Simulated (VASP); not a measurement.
# AlN: a GW gap and what it depends on, part 2 of 2

How far does the GW correction to the gap of AlN depend on the settings? The starting structure is a measured crystal structure from the Crystallography Open Database. The atoms were first relaxed with LDA in that cell, in a run that isn't shown, and the relaxed structure is the one below.

VASP 6.6.1.

Results so far: G0W0 (response cutoff 100 eV, 6×6×2 mesh) 5.86 eV; G0W0 (response cutoff 160 eV, 6×6×2 mesh) 6.00 eV.

**4. GW0 with iterated eigenvalues (response cutoff 160 eV, 6×6×2 mesh)**

Level of this step: evGW0 on LDA; plane waves and PAW (Al_GW, N_GW) (VASP).

It reads the orbitals and their derivatives (WAVECAR and WAVEDER) of a run with the empty bands, which follows a ground-state run; neither is shown.

INCAR reads:

```
SYSTEM = AlN
PREC = Accurate
ENCUT = 450
ISMEAR = 0
SIGMA = 0.01
LREAL = .FALSE.
GGA = CA
NBANDS = 192
ALGO = EVGW0
NELMGW = 4
ENCUTGW = 160
NOMEGA = 40
PRECFOCK = Fast
NBANDSGW = 16
LWAVE = .FALSE.
LCHARG = .FALSE.
```

POSCAR reads:

```
AlN
1.0
    3.0810000000      0.0000000000      0.0000000000
   -1.5405000000      2.6682242691      0.0000000000
    0.0000000000      0.0000000000      5.0310000000
Al N
2 2
Direct
    0.6666666667      0.3333333333      0.5018479882
    0.3333333333      0.6666666667      0.0018479882
    0.6666666667      0.3333333333      0.8801520118
    0.3333333333      0.6666666667      0.3801520118
```

KPOINTS reads:

```
Automatic mesh
0
Gamma
6 6 2
0 0 0
```

Potentials, in the order of the species: Al_GW and N_GW (LDA family, release 64).

Launch:

```console
> mpirun -np 8 vasp_std
```

The log of the run:

```text
[banner, memory and clock lines left out]
running    8 mpi-ranks, on    1 nodes
[...]
[... a notice as in an earlier step ...]

 [... a notice as in an earlier step ...]

 LDA part: xc-table for (Slater(with rela. corr.)+CA(PZ))
 , standard interpolation
 found WAVECAR, reading the header
 POSCAR, INCAR and KPOINTS ok, starting setup
[...]
reading WAVECAR
 the WAVECAR file was read successfully
 initial charge from wavefunction
 available memory per node:     90.83 GB, setting MAXMEM to     93008

 The Fermi energy was updated, please check that it is located mid-gap
 values below the HOMO (VB) or above the LUMO (CB) will cause erroneous energies
 E-fermi :   7.1888

 calculate exact exchange contribution
 the WAVEDER file was read successfully
energies w=
    0.000    0.000    0.940    0.000    1.875    0.000    2.799    0.000
    3.709    0.000    4.600    0.000    5.473    0.000    6.326    0.000
    7.161    0.000    7.978    0.000    8.781    0.000    9.573    0.000
[...]
total number of BLAS operations       1224.98 Gflops
NQ=  10    0.3333   -0.0000    0.5000,
|.........|.........|.........|.........|.........|.........|.........|.........
 performed       4792000 updates of chi_q(r,r)
 total number of BLAS operations       1395.52 Gflops
NQ=  11    0.5000   -0.0000    0.5000,
|.........|.........|.........|.........|.........|.........|.........|.........
 performed       5225000 updates of chi_q(r,r)
 total number of BLAS operations       1523.26 Gflops
NQ=  12    0.1667    0.1667    0.5000,
|.........|.........|.........|.........|.........|.........|.........|.........
 performed       5805000 updates of chi_q(r,r)
 total number of BLAS operations       1690.94 Gflops
NQ=  13    0.3333    0.1667    0.5000,
|.........|.........|.........|.........|.........|.........|.........|.........
 performed       6459000 updates of chi_q(r,r)
 total number of BLAS operations       1879.91 Gflops
NQ=  14    0.3333    0.3333    0.5000,
|.........|.........|.........|.........|.........|.........|.........|.........
 performed       6818000 updates of chi_q(r,r)
 total number of BLAS operations       1979.39 Gflops
 resolving degeneracies of screened two electron integrals

 calculate QP shifts <psi_nk| G(iteration)W_0 |psi_nk>: iteration 4
 entering main loop
```

Run time: 3 min. Hardware: 8 MPI ranks of AMD EPYC 7R43, shared host; peak memory 1.4 GiB.

Parts of OUTCAR (step 4):

```text
 QP shifts <psi_nk| G(iteration)W_0 |psi_nk>: iteration 2
 k-point   1 :       0.0000    0.0000    0.0000
  band No. old QP-enery  QP-energies   sigma(KS)   T+V_ion+V_H  V^pw_x(r,r')   Z            occupation Imag(sigma)
    ...
      5       3.4925       3.3357     -17.5838      20.8740     -20.5936       0.7750       2.0000       0.1305
      6       4.1739       4.0303     -17.9183      21.9082     -20.7747       0.7802       2.0000       0.1247
      7       4.1739       4.0303     -17.9183      21.9082     -20.7747       0.7802       2.0000       0.1247
      8       4.2642       4.1269     -17.8555      21.9435     -20.7475       0.7789       2.0000       0.1262
      9      10.2672      10.3826     -11.7991      22.2084      -7.8999       0.8120       0.0000      -0.0761
     10      13.0096      13.1523     -10.2148      23.3991      -5.8374       0.8169       0.0000      -0.0908
     11      16.9369      17.1539     -12.7744      30.0012      -7.1846       0.7486       0.0000      -0.2016
     12      17.5330      17.7041      -9.0144      26.7606      -3.9821       0.8025       0.0000      -0.1536
    ...

 QP shifts <psi_nk| G(iteration)W_0 |psi_nk>: iteration 3
 k-point   1 :       0.0000    0.0000    0.0000
  band No. old QP-enery  QP-energies   sigma(KS)   T+V_ion+V_H  V^pw_x(r,r')   Z            occupation Imag(sigma)
    ...
      5       3.3357       3.3053     -17.5775      20.8740     -20.5936       0.7754       2.0000       0.1307
      6       4.0303       4.0023     -17.9139      21.9082     -20.7747       0.7805       2.0000       0.1249
      7       4.0303       4.0023     -17.9139      21.9082     -20.7747       0.7805       2.0000       0.1249
      8       4.1269       4.0998     -17.8513      21.9435     -20.7475       0.7791       2.0000       0.1264
      9      10.3826      10.3955     -11.8100      22.2084      -7.8999       0.8125       0.0000      -0.0763
     10      13.1523      13.1701     -10.2250      23.3991      -5.8374       0.8170       0.0000      -0.0911
     11      17.1539      17.1848     -12.8060      30.0012      -7.1846       0.7486       0.0000      -0.2068
     12      17.7041      17.7272      -9.0277      26.7606      -3.9821       0.8026       0.0000      -0.1548
    ...

 QP shifts <psi_nk| G(iteration)W_0 |psi_nk>: iteration 4
 k-point   1 :       0.0000    0.0000    0.0000
  band No. old QP-enery  QP-energies   sigma(KS)   T+V_ion+V_H  V^pw_x(r,r')   Z            occupation Imag(sigma)
    ...
      5       3.3053       3.2992     -17.5766      20.8740     -20.5936       0.7756       2.0000       0.1308
      6       4.0023       3.9965     -17.9133      21.9082     -20.7747       0.7807       2.0000       0.1249
      7       4.0023       3.9965     -17.9133      21.9082     -20.7747       0.7807       2.0000       0.1249
      8       4.0998       4.0942     -17.8509      21.9435     -20.7475       0.7792       2.0000       0.1264
      9      10.3955      10.3965     -11.8117      22.2084      -7.8999       0.8125       0.0000      -0.0763
     10      13.1701      13.1721     -10.2265      23.3991      -5.8374       0.8170       0.0000      -0.0912
     11      17.1848      17.1888     -12.8111      30.0012      -7.1846       0.7485       0.0000      -0.2077
     12      17.7272      17.7302      -9.0296      26.7606      -3.9821       0.8024       0.0000      -0.1550
    ...

[... 3 parts as in an earlier step ...]

[... 1 further part left out ...]
[key lines of the parts left out:]
E-fermi :   7.1888
```

GW0 with iterated eigenvalues (response cutoff 160 eV, 6×6×2 mesh): the quasiparticle gap on this mesh is 6.302 eV, +1.896 eV from the LDA gap on the same points, with 192 bands.

**5. G0W0 (response cutoff 100 eV, 6×6×4 mesh)**

It reads the orbitals and their derivatives (WAVECAR and WAVEDER) of a run with the empty bands, which follows a ground-state run; neither is shown.

Edit INCAR of step 4 so:

```diff
@@ -7,6 +7,6 @@
 GGA = CA
-NBANDS = 192
+NBANDS = 96
 ALGO = EVGW0
-NELMGW = 4
-ENCUTGW = 160
+NELMGW = 1
+ENCUTGW = 100
 NOMEGA = 40
```

POSCAR is that of step 4.

KPOINTS reads:

```
Automatic mesh
0
Gamma
6 6 4
0 0 0
```

Launch:

```console
> mpirun -np 8 vasp_std
```

The log of the run:

```text
[banner, memory and clock lines left out]
running    8 mpi-ranks, on    1 nodes
[...]
[... a notice as in an earlier step ...]

 [... a notice as in an earlier step ...]

 LDA part: xc-table for (Slater(with rela. corr.)+CA(PZ))
 , standard interpolation
 found WAVECAR, reading the header
 POSCAR, INCAR and KPOINTS ok, starting setup
[...]
reading WAVECAR
 the WAVECAR file was read successfully
 initial charge from wavefunction
 available memory per node:     86.41 GB, setting MAXMEM to     88481

 The Fermi energy was updated, please check that it is located mid-gap
 values below the HOMO (VB) or above the LUMO (CB) will cause erroneous energies
 E-fermi :   7.1891

 calculate exact exchange contribution
 the WAVEDER file was read successfully
energies w=
    0.000    0.000    0.948    0.000    1.891    0.000    2.823    0.000
    3.741    0.000    4.640    0.000    5.520    0.000    6.381    0.000
    7.223    0.000    8.047    0.000    8.857    0.000    9.656    0.000
[...]
total number of BLAS operations        510.89 Gflops
NQ=  17    0.3333   -0.0000    0.5000,
|.........|.........|.........|.........|.........|.........|.........|.........
 performed       7550000 updates of chi_q(r,r)
 total number of BLAS operations        540.58 Gflops
NQ=  18    0.5000   -0.0000    0.5000,
|.........|.........|.........|.........|.........|.........|.........|.........
 performed       7918000 updates of chi_q(r,r)
 total number of BLAS operations        561.39 Gflops
NQ=  19    0.1667    0.1667    0.5000,
|.........|.........|.........|.........|.........|.........|.........|.........
 performed       8415000 updates of chi_q(r,r)
 total number of BLAS operations        599.62 Gflops
NQ=  20    0.3333    0.1667    0.5000,
|.........|.........|.........|.........|.........|.........|.........|.........
 performed       8986000 updates of chi_q(r,r)
 total number of BLAS operations        638.31 Gflops
NQ=  21    0.3333    0.3333    0.5000,
|.........|.........|.........|.........|.........|.........|.........|.........
 performed       9305000 updates of chi_q(r,r)
 total number of BLAS operations        659.02 Gflops
 resolving degeneracies of screened two electron integrals

 calculate QP shifts <psi_nk| G(iteration)W_0 |psi_nk>: iteration 1
 entering main loop
```

The job ended after 96 s (8 MPI ranks; peak memory 1.2 GiB; 10 min of CPU time).

Parts of OUTCAR (step 5):

```text
 QP shifts <psi_nk| G(iteration)W_0 |psi_nk>: iteration 1
 for sc-GW calculations column KS-energies equals QP-energies in previous step
 and V_xc(KS)=  KS-energies - (<T + V_ion + V_H > + <T+V_H+V_ion>^1  + <V_x>^1)
 k-point   1 :       0.0000    0.0000    0.0000
  band No.  KS-energies  QP-energies   sigma(KS)   V_xc(KS)     V^pw_x(r,r')   Z            occupation Imag(sigma)
    ...
      5       4.3359       3.7657     -17.2733     -16.5383     -20.6087       0.7759       2.0000       0.1127
      6       4.9435       4.4609     -17.5830     -16.9649     -20.7921       0.7809       2.0000       0.1046
      7       4.9435       4.4609     -17.5830     -16.9649     -20.7921       0.7809       2.0000       0.1046
      8       4.9862       4.5625     -17.5006     -16.9578     -20.6392       0.7806       2.0000       0.1027
      9       9.3920      10.4088     -11.5641     -12.8165      -7.9456       0.8118       0.0000      -0.0906
     10      11.9163      13.1473      -9.9772     -11.4831      -5.8210       0.8175       0.0000      -0.1048
     11      15.5228      17.1627     -12.3143     -14.4787      -7.1862       0.7577       0.0000      -0.2078
     12      16.3133      17.6668      -8.7619     -10.4472      -3.9724       0.8031       0.0000      -0.1587
    ...

[... 1 part as in an earlier step ...]

[... 2 further parts left out ...]
[key lines of the parts left out:]
E-fermi :   7.1891
```

G0W0 (response cutoff 100 eV, 6×6×4 mesh): the quasiparticle gap on this mesh is 5.846 eV, +1.441 eV from the LDA gap on the same points, with 96 bands.

**6. Comparison**

| run | LDA gap on the mesh (eV) | GW gap (eV) | correction (eV) | bands |
| --- | --- | --- | --- | --- |
| G0W0 (response cutoff 100 eV, 6×6×2 mesh) | 4.406 | 5.863 | 1.457 | 96 |
| G0W0 (response cutoff 160 eV, 6×6×2 mesh) | 4.406 | 6.003 | 1.597 | 192 |
| GW0 with iterated eigenvalues (response cutoff 160 eV, 6×6×2 mesh) | 4.406 | 6.302 | 1.896 | 192 |
| G0W0 (response cutoff 100 eV, 6×6×4 mesh) | 4.406 | 5.846 | 1.441 | 96 |

**7. Outcome**

```json
{
 "gap, G0W0 (response cutoff 100 eV, 6×6×2 mesh)": "5.863 eV",
 "gap, G0W0 (response cutoff 160 eV, 6×6×2 mesh)": "6.003 eV",
 "gap, GW0 with iterated eigenvalues (response cutoff 160 eV, 6×6×2 mesh)": "6.302 eV",
 "gap, G0W0 (response cutoff 100 eV, 6×6×4 mesh)": "5.846 eV"
}
```

The correction to the LDA gap of AlN is +1.457 eV at a response cutoff of 100 eV, +1.597 eV at a response cutoff of 160 eV. The number of bands rises with the cutoff. On a 6×6×4 mesh in place of 6×6×2 the correction is +1.441 eV against +1.457 eV. Iterating the eigenvalues in G raises the gap by +0.299 eV. From a response cutoff of 100 to 160 eV the correction still moves by +0.140 eV, so cutoff and bands aren't shown to be converged. The LDA gap along the bands, from another run on this structure, is 4.411 eV. On the 6×6×2 mesh it is 4.406 eV, so this mesh comes close to the edges. On the 6×6×4 mesh it is 4.406 eV, so this mesh comes close to the edges. Further runs on this material are not shown.

**Going back to the frequency grid**

VASP gave no warning about it, but the frequency grid of the run of step 4 is coarse. NOMEGA = 40 has to cover frequencies up to 223 eV, and near 10 eV its points are 0.78 eV apart. A coarse grid also brings a wide broadening, because the default CSHIFT goes as OMEGAMAX/NOMEGA, and that shifts the quasiparticle levels.

The rerun takes more frequencies, sets the end of the grid's dense part (OMEGAMAX), and fixes CSHIFT so that grid and broadening can be tested one at a time. After a fresh ground state and empty bands, the GW step runs with these changes:

```diff
-NOMEGA = 40
+NOMEGA = 384
+MAXMEM = 1400
+OMEGAMAX = 30
+CSHIFT = 0.2
```

MAXMEM only caps each rank's memory. Started by `mpirun -np 8 vasp_std`, it gives these band edges in OUTCAR:

```text
 k-point   1 :       0.0000    0.0000    0.0000
  band No. old QP-enery  QP-energies   sigma(KS)   T+V_ion+V_H  V^pw_x(r,r')   Z            occupation Imag(sigma)
    ...
      8       4.1227       4.1174     -17.8276      21.9435     -20.7475       0.7806       2.0000       0.0210
      9      10.3869      10.3878     -11.8204      22.2084      -7.8999       0.8160       0.0000      -0.0392
```

All runs of the test:

| run | NOMEGA | OMEGAMAX (eV) | CSHIFT (eV) | spacing near 10 eV (eV) | gap (eV) | wall time |
| --- | --- | --- | --- | --- | --- | --- |
| first run | 40 | default | default | 0.78 | 6.302 | 3 min |
| the same again | 40 | default | default | 0.78 | 6.302 | 3.7 min |
| test | 192 | 30 | 0.4 | 0.30 | 6.284 | 4.5 min |
| test | 192 | 30 | 0.2 | 0.30 | 6.270 | 4.5 min |
| rerun | 384 | 30 | 0.2 | 0.15 | 6.270 | 6.3 min |

Doubling the grid from 192 to 384 points moves the gap by under 1 meV. Halving the broadening from 0.4 to 0.2 eV moves it by 13 meV. That leaves about 0.02 eV of doubt from the frequency integration. Differences are taken before rounding. The first run was on 8 MPI ranks of AMD EPYC 7R43 (Zen 3), shared host. The new runs used another build of VASP 6.6.1, on 8 MPI ranks of AMD EPYC (Zen 3) in a virtual machine, shared host.

Each of these GW runs was repeated in this way:

| run | first gap (eV) | rerun (eV) | change (eV) | NOMEGA | last doubling (eV) | wall time, on various hosts |
| --- | --- | --- | --- | --- | --- | --- |
| G0W0 on LDA, 96 bands, ENCUTGW 100 eV, 6×6×2 mesh | 5.863 | 5.845 | -0.019 | 40 → 384 | -0.002 | 25 s (8 ranks) → 44 s (8 ranks) |
| G0W0 on LDA, 192 bands, ENCUTGW 160 eV, 6×6×2 mesh | 6.003 | 5.982 | -0.021 | 40 → 384 | -0.003 | 51 s (8 ranks) → 88 s (8 ranks) |
| evGW0 on LDA, 192 bands, ENCUTGW 160 eV, 6×6×2 mesh (step 4) | 6.302 | 6.270 | -0.032 | 40 → 384 | 0.000 | 3 min (8 ranks) → 6.3 min (8 ranks) |
| G0W0 on LDA, 96 bands, ENCUTGW 100 eV, 6×6×4 mesh (step 5) | 5.846 | 5.825 | -0.021 | 40 → 384 | 0.000 | 96 s (8 ranks) → 74 s (8 ranks) |

The coarse grids put every gap too high, by 0.02 to 0.03 eV. The reruns' values replace them. Differences between these gaps change by up to 0.013 eV. Anything else that rests on VASP's first quasiparticle levels still carries the first grid's error. Convergence in the bands, the response cutoff and the k mesh is a separate matter, which this test doesn't settle.

[Lines on the potential files, build, host, timing and source positions are cut from VASP's logs without a mark.]

[Logs are printed without paths, hosts, clocks, repeated set-up lines and the standing remarks that a program may print on its own settings, such as how far it seeks lower states.]

[Hosts, paths, dates, database ids (printed as entryN), source tags and the programs' standing remarks are cut or masked in the printed files.]
